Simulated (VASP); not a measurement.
# Al: the relaxed cell at several levels of theory, part 2 of 2

How much does the relaxed cell of Al depend on the functional? The starting structure is a measured crystal structure from the Crystallography Open Database.

VASP 6.6.1.

Results so far: PBEsol 16.25 Å³ an atom; LDA 15.87 Å³ an atom; PBE 16.51 Å³ an atom; PBEsol + D3(BJ) 15.63 Å³ an atom.

## (6) Relaxation with r2SCAN

Level of this step: r2SCAN; plane waves and PAW (Al) (VASP).

r2SCAN adds the kinetic-energy density, costs more than a GGA and is run with LASPH. This run starts from the cell of an earlier relaxation, which isn't shown; the restart sets up the plane waves anew.

INCAR

```
SYSTEM = Al
PREC = Accurate
ENCUT = 450
EDIFF = 1E-06
NELM = 100
ISMEAR = 1
SIGMA = 0.1
LREAL = .FALSE.
ALGO = Normal
METAGGA = R2SCAN
LASPH = .TRUE.
LORBIT = 11
LWAVE = .FALSE.
LCHARG = .FALSE.
KPAR = 2
IBRION = 2
NSW = 50
ISIF = 3
EDIFFG = -0.01
```

POSCAR

```
Al
1.0
    0.0000000000      1.9954508394      1.9954508394
    1.9954508394      0.0000000000      1.9954508394
    1.9954508394      1.9954508394      0.0000000000
Al
1
Direct
    0.0000000000      0.0000000000      0.0000000000
```

KPOINTS

```
Automatic mesh
0
Gamma
12 12 12
0 0 0
```

The projector-augmented-wave data sets are Al (PBE family, release 64).

Started as:

```bash
$ mpirun -np 2 vasp_std
```

What it wrote:

```text
[banner, memory and clock lines left out]
running    2 mpi-ranks, on    1 nodes
[...]
[... a notice as in an earlier step ...]

 LDA part: xc-table for (None), standard interpolation
 POSCAR, INCAR and KPOINTS ok, starting setup
[...]
entering main loop
       N       E                     dE             d eps       ncg     rms          rms(c)
DAV:   1    -0.497536679578E+01   -0.49754E+01   -0.88922E+02   795   0.302E+02
DAV:   2    -0.690789176949E+01   -0.19325E+01   -0.18187E+01   970   0.296E+01
DAV:   3    -0.692038947354E+01   -0.12498E-01   -0.12498E-01   945   0.290E+00
DAV:   4    -0.692044223967E+01   -0.52766E-04   -0.52766E-04   950   0.186E-01
[...]
DAV:   9    -0.674243869598E+01    0.10606E-03   -0.39308E-05   830   0.677E-02    0.109E-01
DAV:  10    -0.674247205554E+01   -0.33360E-04   -0.19647E-06   910   0.127E-02    0.555E-03
DAV:  11    -0.674247156097E+01    0.49457E-06   -0.59457E-09   440   0.916E-04
   1 F= -.67424716E+01 E0= -.67423134E+01  d E =-.674247E+01
[...]
reached required accuracy - stopping structural energy minimisation
```

Wall time 4.8 s (2 MPI ranks of Intel Xeon 6975P-C (Granite Rapids), shared host); peak memory 0.21 GiB; 8.6 s of CPU time.

OUTCAR, selected parts (step 6):

```text
  Total        0.0022480      0.0022480      0.0022480     -0.0000000     -0.0000000      0.0000000
  in kB        0.2266487      0.2266487      0.2266487     -0.0000000     -0.0000000      0.0000000
  external PRESSURE =       0.2266487 kB  Pullay stress =       0.0000000 kB

  FREE ENERGIE OF THE ION-ELECTRON SYSTEM (eV)
  ---------------------------------------------------
  free  energy   TOTEN  =        -6.7424715610 eV

  energy  without entropy=       -6.7419971068  energy(sigma->0) =       -6.74231341

[... 3 parts as in an earlier step ...]

[... 2 further parts left out ...]
[key lines of the parts left out:]
E-fermi :   8.2976
```

With r2SCAN the relaxed cell holds 15.891 Å³ an atom, -4.30 % against the measured cell, with a = 3.991 Å. That is -2.20 % from PBEsol. Pressures at 0.985 and 1.015 times this volume, from two more relaxations that aren't shown, give a bulk modulus of 85.8 GPa.

## (7) Relaxation with r2SCAN + rVV10

rVV10 adds a nonlocal correlation energy for dispersion. This run starts from the cell of an earlier relaxation, which isn't shown; the restart sets up the plane waves anew.

INCAR, as its differences from that of step 6:

```diff
@@ -10,2 +10,6 @@
 METAGGA = R2SCAN
+LUSE_VDW = .TRUE.
+IVDW_NL = 2
+BPARAM = 11.95
+CPARAM = 0.0093
 LASPH = .TRUE.
```

POSCAR

```
Al
1.0
    0.0000000000      1.9932795734      1.9932795734
    1.9932795734      0.0000000000      1.9932795734
    1.9932795734      1.9932795734      0.0000000000
Al
1
Direct
    0.0000000000      0.0000000000      0.0000000000
```

KPOINTS is that of step 6.

Started as:

```bash
$ mpirun -np 2 vasp_std
```

What it wrote:

```text
[banner, memory and clock lines left out]
running    2 mpi-ranks, on    1 nodes
[...]
|                                                                             |
|               ----> ADVICE to this user running VASP <----                  |
|                                                                             |
|     You have switched on vdW-DFT.                                           |
|     This routine was written and supplied by Jiri Klimes. We recommend      |
|     that you carefully read and cite the following publications:            |
|       J. Klimes, D.R. Bowler, A. Michelides                                 |
|          J. Phys.: Cond Matt. 22 022201 (2010)                              |
|       J. Klimes, D.R. Bowler, A. Michelides                                 |
|          Phys. Rev. B. 83, 195131 (2011)                                    |
|     and references therein.                                                 |
|                                                                             |

[...]
DAV:   7    -0.667659320187E+01    0.50569E-03   -0.43498E-03   815   0.951E-01    0.505E-01
Total rVV10 correction in eV:      0.0659444     5.1796814
Total rVV10 correction in eV:      0.0659444     5.1796814
DAV:   8    -0.667659195982E+01    0.12421E-05   -0.77272E-05   930   0.124E-01    0.975E-02
Total rVV10 correction in eV:      0.0658918     5.1796814
Total rVV10 correction in eV:      0.0658918     5.1796814
DAV:   9    -0.667648479367E+01    0.10717E-03   -0.39321E-05   800   0.648E-02    0.114E-01
Total rVV10 correction in eV:      0.0659078     5.1796814
Total rVV10 correction in eV:      0.0659078     5.1796814
DAV:  10    -0.667651969802E+01   -0.34904E-04   -0.20892E-06   890   0.128E-02    0.548E-03
Total rVV10 correction in eV:      0.0659074     5.1796814
Total rVV10 correction in eV:      0.0659074     5.1796814
DAV:  11    -0.667651921346E+01    0.48455E-06   -0.75189E-09   435   0.103E-03
Total rVV10 correction in eV:      0.0659074     5.1796814
Total rVV10 correction in eV:      0.0659074     5.1796814
Total rVV10 correction in eV:      0.0659074     5.1796814
Total rVV10 correction in eV:      0.0659074     5.1796814
   1 F= -.66765192E+01 E0= -.66763617E+01  d E =-.667652E+01
[...]
reached required accuracy - stopping structural energy minimisation
```

Elapsed: 9.6 s, on 2 MPI ranks; peak memory 0.31 GiB; 18 s of CPU time.

Parts of OUTCAR (step 7):

```text
  Total        0.0021475      0.0021475      0.0021475     -0.0000000     -0.0000000      0.0000000
  in kB        0.2172293      0.2172293      0.2172293     -0.0000000     -0.0000000      0.0000000
  external PRESSURE =       0.2172293 kB  Pullay stress =       0.0000000 kB

 POSITION                                       TOTAL-FORCE (eV/Angst)
 -----------------------------------------------------------------------------------
      0.00000      0.00000      0.00000         0.000000     -0.000000      0.000000
 -----------------------------------------------------------------------------------
    total drift:                                0.000000      0.000000     -0.000000

  FREE ENERGIE OF THE ION-ELECTRON SYSTEM (eV)
  ---------------------------------------------------
  free  energy   TOTEN  =        -6.6765192135 eV

  energy  without entropy=       -6.6760465913  energy(sigma->0) =       -6.67636167

[... 2 parts as in an earlier step ...]

[... 2 further parts left out ...]
[key lines of the parts left out:]
E-fermi :   8.3234
```

With r2SCAN + rVV10 the relaxed cell holds 15.839 Å³ an atom, -4.62 % against the measured cell, with a = 3.987 Å. That is -2.52 % from PBEsol. Pressures at 0.985 and 1.015 times this volume, from two more relaxations that aren't shown, give a bulk modulus of 86.7 GPa.

## (8) Relaxation with vdW-DF-cx

vdW-DF-cx takes its exchange from the same plasmon model as its correlation.

INCAR, as its differences from that of step 7:

```diff
@@ -9,7 +9,5 @@
 ALGO = Normal
-METAGGA = R2SCAN
+GGA = CX
+AGGAC = 0
 LUSE_VDW = .TRUE.
-IVDW_NL = 2
-BPARAM = 11.95
-CPARAM = 0.0093
 LASPH = .TRUE.
```

POSCAR

```
Al
1.0
    0.0000000000      2.0249250000      2.0249250000
    2.0249250000      0.0000000000      2.0249250000
    2.0249250000      2.0249250000      0.0000000000
Al
1
Direct
    0.0000000000      0.0000000000      0.0000000000
```

KPOINTS is that of step 7.

Started as:

```bash
$ mpirun -np 2 vasp_std
```

What it wrote:

```text
[banner, memory and clock lines left out]
running    2 mpi-ranks, on    1 nodes
[...]
[... a notice as in an earlier step ...]

 [... a notice as in an earlier step ...]

 LDA part: xc-table for (Slater+PW92), standard interpolation
 POSCAR, INCAR and KPOINTS ok, starting setup
[...]
entering main loop
       N       E                     dE             d eps       ncg     rms          rms(c)
DAV:   1    -0.801867800652E+00   -0.80187E+00   -0.72499E+02   795   0.273E+02
DAV:   2    -0.263000524907E+01   -0.18281E+01   -0.15684E+01   975   0.268E+01
DAV:   3    -0.264598680583E+01   -0.15982E-01   -0.15982E-01   930   0.293E+00
DAV:   4    -0.264602765257E+01   -0.40847E-04   -0.40846E-04   960   0.145E-01
DAV:   5    -0.264602785470E+01   -0.20213E-06   -0.20280E-06   950   0.925E-03    0.152E+00
DAV:   6    -0.263767007429E+01    0.83578E-02   -0.12119E-03   860   0.317E-01    0.892E-01
DAV:   7    -0.263147306259E+01    0.61970E-02   -0.31821E-03   795   0.531E-01    0.147E-01
[...]
1 F= -.26314755E+01 E0= -.26317719E+01  d E =-.263148E+01
[...]
N       E                     dE             d eps       ncg     rms          rms(c)
DAV:   1    -0.263207160108E+01   -0.59595E-03   -0.94927E-03   885   0.618E-01    0.926E-02
DAV:   2    -0.263204911210E+01    0.22489E-04   -0.63362E-05   825   0.699E-02    0.300E-02
DAV:   3    -0.263203349891E+01    0.15613E-04   -0.48122E-06   890   0.182E-02    0.119E-02
DAV:   4    -0.263203180696E+01    0.16920E-05   -0.11863E-06   770   0.875E-03    0.760E-03
DAV:   5    -0.263203164039E+01    0.16657E-06   -0.27948E-08   420   0.173E-03
   2 F= -.26320316E+01 E0= -.26323309E+01  d E =-.556120E-03
 trial-energy change:   -0.000556  1 .order   -0.000544   -0.001375    0.000287
 step:   0.8334(harm=  0.8275)  dis= 0.00000  next Energy=    -2.632055 (dE=-0.580E-03)
[...]
N       E                     dE             d eps       ncg     rms          rms(c)
DAV:   1    -0.263205725003E+01   -0.25443E-04   -0.25957E-04   915   0.102E-01    0.156E-02
DAV:   2    -0.263205626543E+01    0.98460E-06   -0.17171E-06   745   0.116E-02
   3 F= -.26320563E+01 E0= -.26323577E+01  d E =-.580745E-03
[...]
reached required accuracy - stopping structural energy minimisation
```

The job ended after 13 s (2 MPI ranks; peak memory 0.42 GiB; 24 s of CPU time).

OUTCAR, selected parts (step 8):

```text
  Total        0.0016359      0.0016359      0.0016359      0.0000000      0.0000000     -0.0000000
  in kB        0.1597112      0.1597112      0.1597112      0.0000000      0.0000000     -0.0000000
  external PRESSURE =       0.1597112 kB  Pullay stress =       0.0000000 kB

 POSITION                                       TOTAL-FORCE (eV/Angst)
 -----------------------------------------------------------------------------------
      0.00000      0.00000      0.00000         0.000000      0.000000     -0.000000
 -----------------------------------------------------------------------------------
    total drift:                                0.000000      0.000000     -0.000000

  FREE ENERGIE OF THE ION-ELECTRON SYSTEM (eV)
  ---------------------------------------------------
  free  energy   TOTEN  =        -2.6320562654 eV

  energy  without entropy=       -2.6329606778  energy(sigma->0) =       -2.63235774

[... 2 parts as in an earlier step ...]

[... 2 further parts left out ...]
[key lines of the parts left out:]
E-fermi :   7.9266
```

With vdW-DF-cx the relaxed cell holds 16.411 Å³ an atom, -1.17 % against the measured cell, with a = 4.034 Å. That is +1.00 % from PBEsol. Pressures at 0.985 and 1.015 times this volume, from two more relaxations that aren't shown, give a bulk modulus of 82.2 GPa.

## (9) Relaxation with SCAN

SCAN adds the kinetic-energy density; it is numerically more delicate than r2SCAN.

INCAR, as its differences from that of step 8:

```diff
@@ -9,5 +9,3 @@
 ALGO = Normal
-GGA = CX
-AGGAC = 0
-LUSE_VDW = .TRUE.
+METAGGA = SCAN
 LASPH = .TRUE.
```

POSCAR is that of step 8.

KPOINTS is that of step 8.

Started as:

```bash
$ mpirun -np 2 vasp_std
```

What it wrote:

```text
[... set-up lines as in an earlier step ...]
 entering main loop
       N       E                     dE             d eps       ncg     rms          rms(c)
DAV:   1    -0.606320504209E+01   -0.60632E+01   -0.74859E+02   780   0.282E+02
DAV:   2    -0.796970413333E+01   -0.19065E+01   -0.16432E+01   980   0.280E+01
DAV:   3    -0.798581146944E+01   -0.16107E-01   -0.16108E-01   930   0.307E+00
DAV:   4    -0.798585599966E+01   -0.44530E-04   -0.44530E-04   965   0.160E-01
[...]
DAV:  13    -0.774477134332E+01   -0.18994E-05   -0.34103E-05   740   0.494E-02    0.861E-03
DAV:  14    -0.774477242107E+01   -0.10778E-05   -0.15418E-06   770   0.150E-02    0.180E-03
DAV:  15    -0.774477231607E+01    0.10501E-06   -0.57632E-07   580   0.774E-03
   1 F= -.77447723E+01 E0= -.77448569E+01  d E =-.774477E+01
[...]
N       E                     dE             d eps       ncg     rms          rms(c)
DAV:   1    -0.775014155254E+01   -0.53691E-02   -0.89179E-02   895   0.203E+00    0.333E-01
[...]
DAV:   5    -0.774814190277E+01   -0.33728E-04   -0.20458E-04   725   0.119E-01    0.822E-03
DAV:   6    -0.774813551888E+01    0.63839E-05   -0.25596E-05   730   0.572E-02    0.760E-03
DAV:   7    -0.774813562936E+01   -0.11048E-06   -0.44681E-06   770   0.158E-02
   2 F= -.77481356E+01 E0= -.77481587E+01  d E =-.336331E-02
 trial-energy change:   -0.003363  1 .order   -0.003267   -0.007360    0.000825
 step:   0.9052(harm=  0.8992)  dis= 0.00000  next Energy=    -7.748175 (dE=-0.340E-02)
[...]
N       E                     dE             d eps       ncg     rms          rms(c)
DAV:   1    -0.774820235480E+01   -0.66836E-04   -0.77571E-04   875   0.198E-01    0.335E-02
DAV:   2    -0.774818237387E+01    0.19981E-04   -0.31461E-04   750   0.166E-01    0.136E-02
DAV:   3    -0.774817178327E+01    0.10591E-04   -0.29322E-05   720   0.591E-02    0.471E-03
DAV:   4    -0.774817066213E+01    0.11211E-05   -0.71702E-07   715   0.106E-02    0.355E-03
DAV:   5    -0.774816945610E+01    0.12060E-05   -0.16457E-06   735   0.124E-02    0.915E-04
DAV:   6    -0.774816969841E+01   -0.24231E-06   -0.23253E-07   360   0.535E-03
   3 F= -.77481697E+01 E0= -.77482083E+01  d E =-.339738E-02
[...]
reached required accuracy - stopping structural energy minimisation
```

The job ended after 12 s (2 MPI ranks; peak memory 0.21 GiB; 24 s of CPU time).

From OUTCAR (step 9):

```text
  Total        0.0003431      0.0003431      0.0003431      0.0000000      0.0000000     -0.0000000
  in kB        0.0340975      0.0340975      0.0340975      0.0000000      0.0000000     -0.0000000
  external PRESSURE =       0.0340975 kB  Pullay stress =       0.0000000 kB

 POSITION                                       TOTAL-FORCE (eV/Angst)
 -----------------------------------------------------------------------------------
      0.00000      0.00000      0.00000        -0.000000      0.000000      0.000000
 -----------------------------------------------------------------------------------
    total drift:                                0.000000      0.000000     -0.000000

  FREE ENERGIE OF THE ION-ELECTRON SYSTEM (eV)
  ---------------------------------------------------
  free  energy   TOTEN  =        -7.7481696984 eV

  energy  without entropy=       -7.7482855084  energy(sigma->0) =       -7.74820830

[... 2 parts as in an earlier step ...]

[... 2 further parts left out ...]
[key lines of the parts left out:]
E-fermi :   8.0842
```

With SCAN the relaxed cell holds 16.120 Å³ an atom, -2.93 % against the measured cell, with a = 4.010 Å. That is -0.79 % from PBEsol. Pressures at 0.985 and 1.015 times this volume, from two more relaxations that aren't shown, give a bulk modulus of 76.7 GPa.

## (10) All runs side by side

| level | volume (Å³/atom) | against the measured cell (%) | a (Å) | bulk modulus (GPa) | pressure left (GPa) | core minutes |
| --- | --- | --- | --- | --- | --- | --- |
| PBEsol | 16.248 | -2.15 | 4.0206 | 84.8 | 0.0 | 0.0733 |
| LDA | 15.875 | -4.4 | 3.9895 | 86.9 | 0.01 | 0.107 |
| PBE | 16.515 | -0.55 | 4.0425 | 81.7 | 0.08 | 0.06 |
| PBEsol + D3(BJ) | 15.631 | -5.87 | 3.969 | 89.3 | 0.01 | 0.127 |
| r2SCAN | 15.891 | -4.3 | 3.9909 | 85.8 | 0.02 | 0.493 |
| r2SCAN + rVV10 | 15.839 | -4.62 | 3.9866 | 86.7 | 0.02 | 1.19 |
| vdW-DF-cx | 16.411 | -1.17 | 4.034 | 82.2 | 0.02 | 0.42 |
| SCAN | 16.12 | -2.93 | 4.01 | 76.7 | 0.0 | 0.407 |

Core minutes are wall time times ranks, summed over the relaxations behind a row (those for a bulk modulus apart), on shared hosts.

## (11) What came out

```yaml
volume_pbesol: 16.25 Å³/atom
volume_lda: 15.87 Å³/atom
volume_pbe: 16.51 Å³/atom
volume_pbesol_d3_bj: 15.63 Å³/atom
volume_r2scan: 15.89 Å³/atom
volume_r2scan_rvv10: 15.84 Å³/atom
volume_vdw_df_cx: 16.41 Å³/atom
volume_scan: 16.12 Å³/atom
```

In words: Across 8 levels the volume of Al spans 5.7 %, from 15.63 Å³ an atom (PBEsol + D3(BJ)) to 16.51 Å³ (PBE). Against the measured volume of the starting structure, PBE comes nearest (-0.5 %) and PBEsol + D3(BJ) lies farthest (-5.9 %). The measured cell holds zero-point expansion and, unless it was taken cold, thermal expansion, which the runs lack, so small differences decide nothing. Adding D3(BJ) to PBEsol changes the volume by -3.8 %. Adding rVV10 to r2SCAN changes the volume by -0.3 %. The bulk modulus goes from 76.7 GPa (SCAN) to 89.3 GPa (PBEsol + D3(BJ)). LASPH is on in some of these runs and off in others, which adds a little to the differences. All runs keep the symmetry of the start, so they can't find a distortion of lower symmetry. Further runs on this material are not shown.

## A fault in the set-up: too coarse a k mesh for a metal's elastic constants

The input and log of the run discussed here aren't shown above.

The elastic constants of the elastic run of Al at PBEsol come from a 12×12×12 mesh. In a metal a strain moves states across the Fermi level, and with few k points each crossing weighs heavily, so the shear constants above all can be far off. VASP doesn't warn of that.

The rerun has a denser mesh. Changes to INCAR:

```diff
-KPAR = 2
+KPAR = 1
```

KPOINTS:

```
Automatic mesh
0
Gamma
72 72 72
0 0 0
```

VASP rounds the bands to 8 for these ranks. Before and after:

| run | k mesh | C44 (GPa) | wall time |
| --- | --- | --- | --- |
| first run | 12×12×12 | 82.2 | 22 s |
| the same again | 12×12×12 | 82.2 | 17 s |
| test | 18×18×18 | -4.0 | 43 s |
| test | 24×24×24 | 12.9 | 1.9 min |
| test | 36×36×36 | 39.8 | 9.7 min |
| test | 48×48×48 | 29.9 | 34 min |
| rerun | 72×72×72 | 32.9 | 5 h |

The series hasn't fully settled: in its last step C44 goes from 29.9 to 32.9 GPa (+10.2 %), so the rerun's values aren't final. The first run was on 2 MPI ranks of Intel Xeon 6975P-C (Granite Rapids), shared host. The new runs used another build of VASP 6.6.1, on 8 MPI ranks of AMD EPYC (Zen 4) in a virtual machine, shared host.

C44 goes from 82.2 to 32.9 GPa (-60.0 %). The new values replace the first ones. Whatever else rests on the first run is still printed as it gave it, and may be off too.

[Lines on the potential files, build, host, timing and source positions are cut from VASP's logs without a mark.]

[Logs are printed without paths, hosts, clocks, repeated set-up lines and the standing remarks that a program may print on its own settings, such as how far it seeks lower states.]

[Hosts, paths, dates, database ids (printed as entryN), source tags and the programs' standing remarks are cut or masked in the printed files.]
